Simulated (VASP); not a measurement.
# MgO: single point with LDA

MgO:

```
CELL_PARAMETERS angstrom
3.35310 0.00000 0.00000
-1.67655 2.90387 0.00000
0.00000 0.00000 4.84910
ATOMIC_POSITIONS crystal
Mg 0.33333 0.66667 0.00216
Mg 0.66667 0.33333 0.50216
O 0.33333 0.66667 0.40244
O 0.66667 0.33333 0.90244
```

This cell differs from its parent crystal: ratio of the length along z to the lengths across it x 0.96, volume and fractional coordinates fixed.

```yaml
Program: VASP 6.6.1
Task: single point
Functional: LDA
Potentials_or_basis: VASP PAW LDA potentials, release 64 (Mg_sv, O)
Cutoff: 600 eV
k_mesh: 9 × 9 × 6
Occupations: gaussian, width 0.05 eV
Spin: no spin polarisation
```

The pressure is -4.2 GPa and the largest force is 0.420 eV/Å. The band gap on the k mesh is 3.31 eV, direct.

Forces on the atoms (eV/Å):
```
Mg   0.000  0.000 -0.420
Mg   0.000  0.000 -0.420
O    0.000  0.000  0.420
O    0.000  0.000  0.420
```

Stress tensor (GPa, compression positive):
```
-6.94  0.00  0.00
 0.00 -6.94  0.00
 0.00  0.00  1.14
```

Levels at points of the mesh, in eV from the valence-band top:
```
           k point  band 14  band 15  band 16  band 17  band 18  band 19
(0.00, 0.00, 0.00)    -0.51    -0.51     0.00     3.31     8.24    10.36
(0.00, 0.00, 0.50)    -0.72    -0.72    -0.72     5.83     5.83    13.22
```

Wall time 31 s on 1 thread of Intel(R) Xeon(R) Platinum 8559C (Emerald Rapids), on a shared host, peak memory 0.18 GiB.

Caveat: the cutoff is under 1.25 times the usual one of these potentials, so pressure, stress and relaxed cells hold a basis-set (Pulay) error. A k mesh can miss the band edges.

Follow-up:

There is a fault in the input of the VASP run above. ENCUT = 600 eV leaves little margin over the default cutoff (ENMAX) of the Mg_sv potential. An incomplete basis shows most in the stress, where it acts as a false pressure (Pulay stress), and so also in a relaxed cell. The usual choice for stresses is about 1.3 times the largest ENMAX.

The run was repeated with this line in the INCAR, all else as before:

```
ENCUT = 650
```

|  | first run | second run |
| --- | --- | --- |
| pressure (GPa) | -4.25 | -4.56 |
| gap on the k mesh (eV) | 3.31 | 3.31 |
| largest force on an atom (eV/Å) | 0.420 | 0.420 |

With the change the pressure falls by 0.31 GPa. As far as this setting goes, the second run's values are the better ones. The other settings and the input cell are as before, and weren't tested.

Both runs used VASP 6.6.1, the later one in a build with local bug fixes that don't change this comparison. The second took 23 s on one core of an Intel Xeon 6975P-C, on a shared host.

Launch command:

```sh
cat potpaw_LDA.64/Mg_sv/POTCAR potpaw_LDA.64/O/POTCAR > POTCAR
mpirun -np 1 vasp_std > vasp.out
```
